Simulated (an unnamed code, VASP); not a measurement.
## SnTeS in two plane-wave programs

Aim: how closely do two programs agree when they are given the same cell, functional and k mesh? The cell is taken from a series of runs on this material, whose earlier steps may have relaxed, scaled, displaced or heated it; both programs get it as it stands.

Program: the unnamed code. Level of theory: plane waves, with VASP 6.6.1 beside it; PBE. Results are calculated unless marked as measured.

## 1. Set-up

The cell holds 3 atoms: 1 Sn, 1 S and 1 Te. Cell: a = 3.895 Å, b = 3.808 Å, c = 30.000 Å, α = 90.0°, β = 90.0°, γ = 120.8°. Vacuum lies along c.

## 2. The unnamed code: zone-centre phonons, PBE, pair 1

The unnamed code runs on its PAW soft_1 files.

Second derivatives magnify differences that forces hide, and they need a tight electronic threshold.

File input.yaml:

```yaml
crystal:
  lattice:
    - [3.8950912418, 0.0, 0.0]
    - [-1.9475456209, 3.2720505264, 0.0]
    - [0.0, 0.0, 30.0]
  atoms:
    - { symbol: Sn, position: [0.0013780253, 0.0027560505, 0.3377614883] }
    - { symbol: S, position: [0.3355942167, 0.6711884334, 0.3855839574] }
    - { symbol: Te, position: [0.663027758, 0.3260555161, 0.2733212209] }
  periodic: [true, true, false]
kpoints:
  mp_grid: { grid: [12, 12, 1] }
hamiltonian:
  xc: pbe
  pseudopotentials: { kind: paw, paw: { folder: soft_1 } }
scf:
  occupations: { method: methfessel_paxton, width: 0.2 }
output:
  eigenvalues: true
phonons:
  method: dfpt
```

Launch:

```console
$ dft run input.yaml --threads 8 --pin off --max-ram 16384MiB --backend cpu --events-out ev --progress --plain --runs-dir out
```

Numbers of over 12 decimals in the logs are rounded to 6 here.

Log:

```text
zone centre: on kpoints.mp_grid the ground state, and the responses unless they are solved on pairs of k-points, stand on 43 of the mesh's 144 k-points, reduced under 2 symmetry operations, with k and −k counted as one. Each operation leaves every solved displacement unchanged or reverses it
Engine: dft, aarch64-unknown-linux-gnu
Pseudopotentials: kind: paw
Pseudopotential: Sn, paw, valence charge 14, recommended cutoff 420 eV (normal), soft_1/Sn.paw
Pseudopotential: S, paw, valence charge 6, recommended cutoff 420 eV (normal), soft_1/S.paw
Pseudopotential: Te, paw, valence charge 16, recommended cutoff 420 eV (normal), soft_1/Te.paw
Functional definition: PBE
  parameter kappa = 0.804
  parameter beta = 0.066725
  exchange = pbe_x(kappa = kappa, mu = beta*pi^2/3)
  correlation = pbe_c(beta = beta)
Crystal: 3 atoms, lattice volume = 382.348 Å³
Basis set: ecut = 420 eV, 7501 PW (Γ), exchange–correlation on 54×54×432 points (8 copies of the dense FFT grid, shifted against one another)
Bands: 22, of which v1, the nominal top of the filled ones, is band 18 counted from 1 (17 counted from 0)
Symmetry: 2 space group operations
k-points: 43 of 144 (time reversal used)
Non-local potential: Sn, projectors of the file, l = 0: 2, l = 1: 2, l = 2: 2, l = 3: 1
Non-local potential: S, projectors of the file, l = 0: 2, l = 1: 2, l = 2: 1
Non-local potential: Te, projectors of the file, l = 0: 2, l = 1: 2, l = 2: 2, l = 3: 1
PAW form: soft (Blöchl's): semilocal exchange-correlation on the pseudo side does not see the compensation charge
PAW one-centre angular grid: Sn, 590 points (default); XC on 64 Gauss nodes
PAW one-centre angular grid: S, 110 points (default); XC on 64 Gauss nodes
PAW one-centre angular grid: Te, 590 points (default); XC on 64 Gauss nodes
Initial density: superposition of atomic densities (neutral atoms: chi_scale 0, normalization atom)
Initial wavefunctions: pseudopotential atomic-orbital guess
Functional: x = pbe(κ = 0.804, μ = 0.219515), c = pbe(β = 0.066725)
SCF iter   1: F=—  HF=-13907.148804 eV  |F-HF|=—  |Δ(HF+E_count)|=         —  Δρ=1.37e-2  dr2=1.58e0  ethr=3.10e-3  ⟨swp⟩=14.7  Hψ=7821  notcnv=0
preconditioner: auto → LDOS  [metal: Δε(μ)=0.084 eV  Ē_g=8.877 eV  σ=0.200 eV  W_gap=0.35  n_scr=16 (ndim 8)  ℏωp=7.6 eV  f_vac=0.751  D(μ)=1.22/eV (n_scr^D=6)  β→1.0]
SCF iter   2: F=—  HF=-13906.936821 eV  |F-HF|=—  |Δ(HF+E_count)|=   2.12e-1  S|Δr|=    0.00e0  Δρ=8.12e-3  dr2=7.95e-1  ethr=3.10e-3  ⟨swp⟩=5.0  Hψ=2576  notcnv=0
SCF iter   3: F=—  HF=-13906.827724 eV  |F-HF|=—  |Δ(HF+E_count)|=   1.09e-1  S|Δr|=    0.00e0  Δρ=1.36e-3  dr2=1.95e-2  ethr=2.21e-3  ⟨swp⟩=2.7  Hψ=1567  notcnv=0
SCF iter   4: F=—  HF=-13906.827530 eV  |F-HF|=—  |Δ(HF+E_count)|=   1.94e-4  S|Δr|=    0.00e0  Δρ=5.03e-4  dr2=2.60e-3  ethr=5.43e-5  ⟨swp⟩=3.1  Hψ=1956  notcnv=0
SCF iter   5: F=—  HF=-13906.827119 eV  |F-HF|=—  |Δ(HF+E_count)|=   4.12e-4  S|Δr|=    0.00e0  Δρ=1.14e-4  dr2=6.31e-5  ethr=7.23e-6  ⟨swp⟩=2.7  Hψ=1676  notcnv=0
SCF iter   6: F=—  HF=-13906.827151 eV  |F-HF|=—  |Δ(HF+E_count)|=   3.24e-5  S|Δr|=    0.00e0  Δρ=3.34e-5  dr2=1.17e-5  ethr=1.75e-7  ⟨swp⟩=3.8  Hψ=2209  notcnv=0
SCF iter   7: F=—  HF=-13906.827156 eV  |F-HF|=—  |Δ(HF+E_count)|=   5.23e-6  S|Δr|=    0.00e0  Δρ=8.78e-6  dr2=6.11e-7  ethr=3.25e-8  ⟨swp⟩=2.7  Hψ=1420  notcnv=0
SCF iter   8: F=—  HF=-13906.827206 eV  |F-HF|=—  |Δ(HF+E_count)|=   4.95e-5  S|Δr|=    0.00e0  Δρ=3.30e-6  dr2=4.27e-8  ethr=1.70e-9  ⟨swp⟩=3.6  Hψ=2057  notcnv=0
SCF iter   9: F=—  HF=-13906.827206 eV  |F-HF|=—  |Δ(HF+E_count)|=   1.12e-7  S|Δr|=    0.00e0  Δρ=8.83e-7  dr2=3.40e-9  ethr=1.19e-10  ⟨swp⟩=3.0  Hψ=1892  notcnv=0
SCF iter  10: F=—  HF=-13906.827206 eV  |F-HF|=—  |Δ(HF+E_count)|=   1.25e-8  S|Δr|=    0.00e0  Δρ=1.73e-7  dr2=8.55e-11  ethr=9.45e-12  ⟨swp⟩=3.1  Hψ=1903  notcnv=0
SCF iter  11: F=-13906.827206 eV  HF=-13906.827206 eV  |F-HF|=3.78e-10  |Δ(HF+E_count)|=   3.21e-9  S|Δr|=    0.00e0  Δρ=4.12e-8  dr2=7.65e-12  ethr=1.00e-12  ⟨swp⟩=16.0  Hψ=8227  notcnv=0
SCF 1 converged in 11 iterations: F = -13906.827206 eV  dr2 = 7.65e-12
  greatest PAW one-centre occupation: 0.998 electrons in one spin orbital (limit 2), on the Te atom at site 2 (counted from 0), in its partial waves of l = 2
DFPT response loops at Γ: preconditioner auto → none (partly filled bands, converged f_vac=0.756); β = 0.50; Broyden in place of MSR1
SCF converged after 11 iterations
Stability not checked: this state was not tested for a lower state beside it, because cold or Methfessel-Paxton smearing, or corrected tetrahedra, fill the levels in a way that the test cannot read (fill_not_monotonic; see scf.lower_state_search)
Free energy (F): -13906.827206 eV
Harris-Foulkes:  -13906.827206 eV  (|F-HF|=3.78e-10)
Internal energy: -13906.827590 eV  (E = F + TS)
E sigma→0 (E₀):  -13906.827302 eV
Entropy (-TS):   0.000384 eV (0.128 meV/atom)
Fermi energy:    -5.082517 eV
--- Per-component energies (eV) ---
  E_band       = -854.593883
  E_kinetic    = 444.279843
  E_local      = -57268.396778  (includes V_loc(G=0)·N_el)
  E_nonlocal   = 245.361482
  E_hartree    = 28358.910498
  E_xc         = -335.627093
  E_vxc        = -262.797513  (∫ρ·V_xc dr)
  E_paw        = -9650.434231  (= ΣΔE_a)
  E_vpaw       = -730.862308  (= ΣTr[D̂ρ^β])
  E_aug_tail   = 0.000389  (compensation charges beyond the density's cutoff)
  E_ewald      = 24299.078300
  E_smearing   = 0.000384  (= −TS)
  E_closure    = 0.000000  (closes the sum)
  Σ components = -13906.827206   (vs F -13906.827206, Δ=0.00e0)
--- Band table (eV; the first three rows and the last of 43) ---
  k-point 0: bands = [... 14 lower, -7.0507, -6.9218, -4.8775, -4.6976, -4.5193, -2.0939 (-2.0939°), -1.4671, -1.2416]
  k-point 1: bands = [... 14 lower, -7.2118, -7.1611, -5.3305, -4.9806, -4.2085, -1.9282 (-1.9282°), -1.3095, -1.2985]
  k-point 2: bands = [... 14 lower, -7.4383, -7.1337, -6.4306, -5.2283, -3.9596, -2.1454, -0.9729, -0.8518]
  k-point 42: bands = [... 14 lower, -9.1385, -8.2996, -7.1963, -6.4312, -4.2932, -1.5597, -0.7797, -0.1735]
  ° read free of the cell's end (the report's vacuum.weakly_bound_levels)
--- Phonons (Γ-DFPT): 9 representative perturbations + reference, on 43 of 144 k-points (Σ response iterations 38) ---
  k mesh reduced under 2 symmetry operations, with k and −k counted as one. Each operation leaves every solved displacement unchanged or reverses it
  ASR residual: 6.170e-5 → 0.000e0 eV/Å²; symmetrization residual: 1.421e-5 eV/Å²
  ASR residual per site (eV/Å²): 6.17e-5 5.40e-5 3.42e-5
  Γ frequencies (cm⁻¹): 0.00 0.00 0.00 81.13 83.07 136.49 163.01 174.77 293.19
  non-analytic LO–TO correction: not included (Born effective charges unavailable; polar crystals: no LO–TO splitting at Γ)
```

Elapsed: 1.8 min, on 8 threads of Arm Neoverse N1, shared host; peak memory 1.8 GiB.

(Continued in part 2 of 3.)

[Lines on the potential files, build, host, timing and source positions are cut from VASP's logs without a mark.]

[Logs are printed without paths, hosts, clocks, repeated set-up lines and the standing remarks that a program may print on its own settings, such as how far it seeks lower states.]

[Hosts, paths, dates, database ids (printed as entryN), source tags and the programs' standing remarks are cut or masked in the printed files.]

[VASP runs that did not converge can be left out without a line of their own.]
